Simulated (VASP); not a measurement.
A run of VASP 6.6.1 is set up as follows.

POSCAR

```
CdS
1.0
    0.0000000000      2.7267765504      2.7267765504
    2.7267765504      0.0000000000      2.7267765504
    2.7267765504      2.7267765504      0.0000000000
Cd S
1 1
Direct
    0.0000000000      0.0000000000      0.0000000000
    0.5000000000      0.5000000000      0.5000000000
```

INCAR.step1

```
SYSTEM = CdS
  ALGO = Normal
  EDIFF = 1E-8
  ENCUT = 500
  GGA = PE
  ISMEAR = 0
  LASPH = .TRUE.
  LCHARG = .FALSE.
  LREAL = .FALSE.
  LWAVE = .TRUE.
  NELM = 100
  PREC = Accurate
  SIGMA = 0.01
```

Contents of INCAR.step2:

```
SYSTEM = CdS
  ALGO = Exact
  EDIFF = 1E-8
  ENCUT = 500
  GGA = PE
  ISMEAR = 0
  ISTART = 1
  LASPH = .TRUE.
  LCHARG = .FALSE.
  LOPTICS = .TRUE.
  LREAL = .FALSE.
  LWAVE = .TRUE.
  NBANDS = 161
  NELM = 1
  PREC = Accurate
  SIGMA = 0.01
```

File INCAR.step3:

```
SYSTEM = CdS
  ALGO = EVGW0
  EDIFF = 1E-8
  ENCUT = 500
  ENCUTGW = 140.0
  GGA = PE
  ISMEAR = 0
  ISTART = 1
  LASPH = .TRUE.
  LCHARG = .FALSE.
  LREAL = .FALSE.
  LWAVE = .FALSE.
  NBANDS = 161
  NBANDSGW = 17
  NELMGW = 1
  NOMEGA = 96
  OMEGAMAX = 20
  PREC = Accurate
  PRECFOCK = Fast
  SIGMA = 0.01
```

File KPOINTS:

```
k-points
0
G
  4 4 4
  0 0 0
```

Potentials or basis: VASP PAW PBE potentials, release 64 (Cd_GW, S_GW).

The run is started by

```sh
$ cat potpaw_PBE.64/Cd_GW/POTCAR potpaw_PBE.64/S_GW/POTCAR > POTCAR
$ cp INCAR.step1 INCAR
$ mpirun -np 1 vasp_std > vasp.out
$ cp INCAR.step2 INCAR
$ mpirun -np 1 vasp_std > vasp.out
$ cp INCAR.step3 INCAR
$ mpirun -np 1 vasp_std > vasp.out
```

Question: What does it give for the quasiparticle gap?

Answer: 0.83 eV.

Question: What does it give for the least direct quasiparticle gap?

Answer: 2.33 eV.

Question: Estimate the band gap of the starting levels on the mesh.

Answer: 0.21 eV.

Question: Predict the least direct gap of the starting levels on the mesh.

Answer: 1.72 eV.

Caveat: the k points lie up to 0.50 Å⁻¹ apart; screening cutoff and mesh are small and nothing is extrapolated, so the quasiparticle values aren't converged; the structure was generated, so it needn't be the stable form of CdS.

Time and hardware: the VASP run behind this (2 atoms in its input) took 5.8 min of wall time on one MPI rank of Intel Xeon Platinum 8488C (Sapphire Rapids). The host was shared with other jobs.

Checking the settings:

There is a warning in the output of the VASP run above:

```
Automatic setting of frequency mesh for GW failed. Frequency mesh
properly not suitable for determining QP energies. Consider
increasing number of kpoints.
```

The frequency grid, with NOMEGA = 96 and OMEGAMAX = 20, is too coarse for a Kohn–Sham gap of 0.21 eV. The warning speaks of k-points, but it appears when OMEGAMAX/NOMEGA is more than about half the Kohn–Sham gap, and a denser frequency grid ends it on the same k mesh.

So the calculation was run again with this line in the INCAR, all else as before:

```
NOMEGA = 208
```

The warning no longer appears. A third run, with NOMEGA = 320, tests whether that is enough.

|  | first run | second run | third run |
| --- | --- | --- | --- |
| quasiparticle gap (eV) | 0.83 | 0.84 | 0.85 |
| least direct quasiparticle gap (eV) | 2.33 | 2.33 | 2.36 |

Here the coarse grid did little harm: the three values of the gap lie within 0.02 eV, and those of the direct gap within 0.03 eV. That could only be known by checking. The k mesh, the bands and the response cutoff are unchanged, so this says nothing about their convergence.

All runs used VASP 6.6.1, the later ones in a build with local bug fixes that don't change this comparison. The second took 138 s on one core of an Intel Xeon 6975P-C, on a shared host.
